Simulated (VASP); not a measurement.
# MgO: a GW gap and what it depends on, part 3 of 3

Aim: test the GW correction to the gap of MgO. The starting structure is a measured crystal structure from the Crystallography Open Database. Cell and atoms stay as given.

VASP 6.6.1.

Results so far: G0W0 (response cutoff 100 eV, 5×5×5 mesh) 7.13 eV; G0W0 (response cutoff 160 eV, 5×5×5 mesh) 7.33 eV; G0W0 (response cutoff 240 eV, 5×5×5 mesh) 7.46 eV; GW0 with iterated eigenvalues (response cutoff 160 eV, 5×5×5 mesh) 7.81 eV; G0W0 (response cutoff 100 eV, 6×6×6 mesh) 7.13 eV.

### Step 7. G0W0 (response cutoff 100 eV, 5×5×5 mesh, 8 empty bands)

Level of this step: G0W0 on LDA; plane waves and PAW (Mg_GW, O_GW) (VASP).

It reads the orbitals and their derivatives (WAVECAR and WAVEDER) of a run with the empty bands, which follows a ground-state run; neither is shown.

Contents of INCAR:

```
SYSTEM = MgO
PREC = Accurate
ENCUT = 440
ISMEAR = 0
SIGMA = 0.01
LREAL = .FALSE.
GGA = CA
NBANDS = 12
ALGO = EVGW0
NELMGW = 1
ENCUTGW = 100
NOMEGA = 40
PRECFOCK = Fast
NBANDSGW = 12
LWAVE = .FALSE.
LCHARG = .FALSE.
```

Contents of POSCAR:

```
MgO
1.0
    0.0000000000      2.1052050000      2.1052050000
    2.1052050000      0.0000000000      2.1052050000
    2.1052050000      2.1052050000      0.0000000000
Mg O
1 1
Direct
    0.0000000000      0.0000000000      0.0000000000
    0.5000000000      0.5000000000      0.5000000000
```

Contents of KPOINTS:

```
Automatic mesh
0
Gamma
5 5 5
0 0 0
```

The projector-augmented-wave data sets are Mg_GW and O_GW (LDA family, release 64).

Started as:

```console
$ mpirun -np 4 vasp_std
```

Output:

```text
[banner, memory and clock lines left out]
running    4 mpi-ranks, on    1 nodes
[...]
[... a notice as in an earlier step ...]

 LDA part: xc-table for (Slater(with rela. corr.)+CA(PZ))
 , standard interpolation
 found WAVECAR, reading the header
 POSCAR, INCAR and KPOINTS ok, starting setup
[...]
reading WAVECAR
 the WAVECAR file was read successfully
 initial charge from wavefunction
 available memory per node:    148.57 GB, setting MAXMEM to    152132

 The Fermi energy was updated, please check that it is located mid-gap
 values below the HOMO (VB) or above the LUMO (CB) will cause erroneous energies
 E-fermi :   5.2237

 calculate exact exchange contribution
 the WAVEDER file was read successfully
energies w=
    0.000    0.000    1.050    0.000    2.094    0.000    3.127    0.000
    4.143    0.000    5.139    0.000    6.114    0.000    7.067    0.000
    7.999    0.000    8.912    0.000    9.809    0.000   10.694    0.000
[...]
total number of BLAS operations          2.09 Gflops
NQ=   6   -0.4000    0.2000    0.0000,
|.........|.........|.........|.........|.........|.........|.........|.........
 performed        167000 updates of chi_q(r,r)
 total number of BLAS operations          2.56 Gflops
NQ=   7   -0.2000    0.2000    0.0000,
|.........|.........|.........|.........|.........|.........|.........|.........
 performed        199000 updates of chi_q(r,r)
 total number of BLAS operations          3.04 Gflops
NQ=   8    0.4000    0.4000    0.0000,
|.........|.........|.........|.........|.........|.........|.........|.........
 performed        222000 updates of chi_q(r,r)
 total number of BLAS operations          3.35 Gflops
NQ=   9   -0.4000    0.4000    0.0000,
|.........|.........|.........|.........|.........|.........|.........|.........
 performed        254000 updates of chi_q(r,r)
 total number of BLAS operations          3.76 Gflops
NQ=  10   -0.4000    0.4000    0.2000,
|.........|.........|.........|.........|.........|.........|.........|.........
 performed        295000 updates of chi_q(r,r)
 total number of BLAS operations          4.31 Gflops
 resolving degeneracies of screened two electron integrals

 calculate QP shifts <psi_nk| G(iteration)W_0 |psi_nk>: iteration 1
 entering main loop
```

The job ended after 4.8 s (4 MPI ranks of Intel Xeon Platinum 8375C at 2.90GHz (Ice Lake), shared host; peak memory 0.44 GiB).

From OUTCAR (step 7):

```text
 QP shifts <psi_nk| G(iteration)W_0 |psi_nk>: iteration 1
 for sc-GW calculations column KS-energies equals QP-energies in previous step
 and V_xc(KS)=  KS-energies - (<T + V_ion + V_H > + <T+V_H+V_ion>^1  + <V_x>^1)
 k-point   1 :       0.0000    0.0000    0.0000
  band No.  KS-energies  QP-energies   sigma(KS)   V_xc(KS)     V^pw_x(r,r')   Z            occupation Imag(sigma)
      1     -14.1209     -16.3247     -20.9420     -17.8014     -29.6017       0.7017       2.0000       1.6236
      2       2.8909       2.3639     -20.4874     -19.8149     -25.1609       0.7837       2.0000       0.1459
      3       2.8909       2.3639     -20.4874     -19.8149     -25.1609       0.7837       2.0000       0.1459
      4       2.8909       2.3639     -20.4874     -19.8149     -25.1609       0.7837       2.0000       0.1459
      5       7.5564       9.6019     -10.2269     -12.6706      -7.5528       0.8370       0.0000      -0.0830
      6      18.4253      21.1954      -6.3741      -9.6840      -3.0856       0.8369       0.0000      -0.1494
      7      18.4253      21.1954      -6.3741      -9.6840      -3.0856       0.8369       0.0000      -0.1494
      8      18.4253      21.1954      -6.3741      -9.6840      -3.0856       0.8369       0.0000      -0.1494
    ...

[... 1 part as in an earlier step ...]

[... 2 further parts left out ...]
[key lines of the parts left out:]
E-fermi :   5.2237
```

G0W0 (response cutoff 100 eV, 5×5×5 mesh, 8 empty bands): the quasiparticle gap on this mesh is 7.238 eV, +2.573 eV from the LDA gap on the same points, with 12 bands.

### Step 8. All runs side by side

```
                                                               run  LDA gap on the mesh (eV)  GW gap (eV)  correction (eV)  bands
                         G0W0 (response cutoff 100 eV, 5×5×5 mesh)                     4.665         7.13            2.465     44
                         G0W0 (response cutoff 160 eV, 5×5×5 mesh)                     4.665        7.331            2.665     88
                         G0W0 (response cutoff 240 eV, 5×5×5 mesh)                     4.665         7.46            2.795    160
GW0 with iterated eigenvalues (response cutoff 160 eV, 5×5×5 mesh)                     4.665        7.811            3.146     88
                         G0W0 (response cutoff 100 eV, 6×6×6 mesh)                     4.667        7.128            2.461     44
          G0W0 (response cutoff 100 eV, 5×5×5 mesh, 8 empty bands)                     4.665        7.238            2.573     12
```

### Step 9. What came out

| Quantity | Value |
| --- | --- |
| gap, G0W0 (response cutoff 100 eV, 5×5×5 mesh) | 7.130 eV |
| gap, G0W0 (response cutoff 160 eV, 5×5×5 mesh) | 7.331 eV |
| gap, G0W0 (response cutoff 240 eV, 5×5×5 mesh) | 7.460 eV |
| gap, GW0 with iterated eigenvalues (response cutoff 160 eV, 5×5×5 mesh) | 7.811 eV |
| gap, G0W0 (response cutoff 100 eV, 6×6×6 mesh) | 7.128 eV |
| gap, G0W0 (response cutoff 100 eV, 5×5×5 mesh, 8 empty bands) | 7.238 eV |

The correction to the LDA gap of MgO is +2.465 eV at a response cutoff of 100 eV, +2.665 eV at a response cutoff of 160 eV, +2.795 eV at a response cutoff of 240 eV. The number of bands rises with the cutoff. On a 6×6×6 mesh in place of 5×5×5 the correction is +2.461 eV against +2.465 eV. Iterating the eigenvalues in G raises the gap by +0.481 eV. With 8 empty bands alone, a slip made on purpose, the correction is +2.573 eV against +2.465 eV. Errors of the two band edges can cancel in a gap, so a value close to the better runs would prove nothing. From a response cutoff of 160 to 240 eV the correction still moves by +0.130 eV, so cutoff and bands aren't shown to be converged. The LDA gap along the bands, from another run on this structure, is 4.669 eV. On the 5×5×5 mesh it is 4.665 eV, so this mesh comes close to the edges. On the 6×6×6 mesh it is 4.667 eV, so this mesh comes close to the edges. Further runs on this material are not shown.

### Correction: the frequency grid was too coarse

The main run discussed here is shown in an earlier part, not in this one.

One setting of the run of evGW0 on LDA for MgO with 88 bands and a gap of 7.811 eV needs a second look, although the log doesn't warn of it: the frequency grid. With NOMEGA = 40 and the range left to VASP, the grid reaches 234 eV, and near 10 eV its points lie 0.83 eV apart. A coarse grid also brings a wide broadening, because the default CSHIFT goes as OMEGAMAX/NOMEGA, and that shifts the quasiparticle levels.

The rerun takes more frequencies, sets the end of the grid's dense part (OMEGAMAX), and fixes CSHIFT so that grid and broadening can be tested one at a time. After a fresh ground state and empty bands, the GW step runs with these changes:

```diff
-NOMEGA = 40
+NOMEGA = 384
+MAXMEM = 1400
+OMEGAMAX = 30
+CSHIFT = 0.2
```

MAXMEM only caps each rank's memory. Started by `mpirun -np 8 vasp_std`, it gives these band edges in OUTCAR:

```text
 k-point   1 :       0.0000    0.0000    0.0000
  band No. old QP-enery  QP-energies   sigma(KS)   T+V_ion+V_H  V^pw_x(r,r')   Z            occupation Imag(sigma)
    ...
      4       1.4753       1.4675     -21.2397      22.7051     -25.1607       0.7848       2.0000       0.0244
      5       9.2438       9.2461     -10.9804      20.2269      -7.5529       0.8438       0.0000      -0.0322
```

The series that tests it:

| run | NOMEGA | OMEGAMAX (eV) | CSHIFT (eV) | spacing near 10 eV (eV) | gap (eV) | wall time |
| --- | --- | --- | --- | --- | --- | --- |
| first run | 40 | default | default | 0.83 | 7.811 | 49 s |
| the same again | 40 | default | default | 0.83 | 7.807 | 53 s |
| test | 192 | 30 | 0.4 | 0.30 | 7.793 | 66 s |
| test | 192 | 30 | 0.2 | 0.30 | 7.779 | 62 s |
| rerun | 384 | 30 | 0.2 | 0.15 | 7.779 | 87 s |

Doubling the grid from 192 to 384 points moves the gap by under 1 meV. Halving the broadening from 0.4 to 0.2 eV moves it by 14 meV. So the frequency integration is now good to about 0.02 eV. The first run was on 4 MPI ranks of Intel Xeon Platinum 8375C at 2.90GHz (Ice Lake), shared host. The new runs used another build of VASP 6.6.1, on 8 MPI ranks of AMD EPYC (Zen 3) in a virtual machine, shared host.

Each of these GW runs was repeated in this way:

| run | first gap (eV) | rerun (eV) | change (eV) | NOMEGA | last doubling (eV) | wall time, on various hosts |
| --- | --- | --- | --- | --- | --- | --- |
| G0W0 on LDA, 12 bands, ENCUTGW 100 eV, 5×5×5 mesh (step 7) | 7.238 | 7.228 | -0.010 | 40 → 384 | 0.000 | 4.8 s (4 ranks) → 8.5 s (4 ranks) |
| G0W0 on LDA, 44 bands, ENCUTGW 100 eV, 5×5×5 mesh | 7.130 | 7.112 | -0.019 | 40 → 384 | -0.008 | 8 s (4 ranks) → 12 s (4 ranks) |
| G0W0 on LDA, 88 bands, ENCUTGW 160 eV, 5×5×5 mesh | 7.331 | 7.319 | -0.012 | 40 → 384 | -0.006 | 13 s (4 ranks) → 21 s (4 ranks) |
| evGW0 on LDA, 88 bands, ENCUTGW 160 eV, 5×5×5 mesh | 7.811 | 7.779 | -0.033 | 40 → 384 | 0.000 | 49 s (4 ranks) → 87 s (8 ranks) |
| G0W0 on LDA, 160 bands, ENCUTGW 240 eV, 5×5×5 mesh | 7.460 | 7.439 | -0.022 | 40 → 384 | -0.007 | 33 s (4 ranks) → 54 s (8 ranks) |
| G0W0 on LDA, 44 bands, ENCUTGW 100 eV, 6×6×6 mesh | 7.128 | 7.109 | -0.019 | 40 → 384 | +0.003 | 27 s (4 ranks) → 14 s (8 ranks) |

The coarse grids put every gap too high, by 0.01 to 0.03 eV. The reruns' values replace them. Differences between these gaps change by up to 0.023 eV. Anything else that rests on VASP's first quasiparticle levels still carries the first grid's error. Convergence in the bands, the response cutoff and the k mesh is a separate matter, which this test doesn't settle.

[Lines on the potential files, build, host, timing and source positions are cut from VASP's logs without a mark.]

[Logs are printed without paths, hosts, clocks, repeated set-up lines and the standing remarks that a program may print on its own settings, such as how far it seeks lower states.]

[Hosts, paths, dates, database ids (printed as entryN), source tags and the programs' standing remarks are cut or masked in the printed files.]
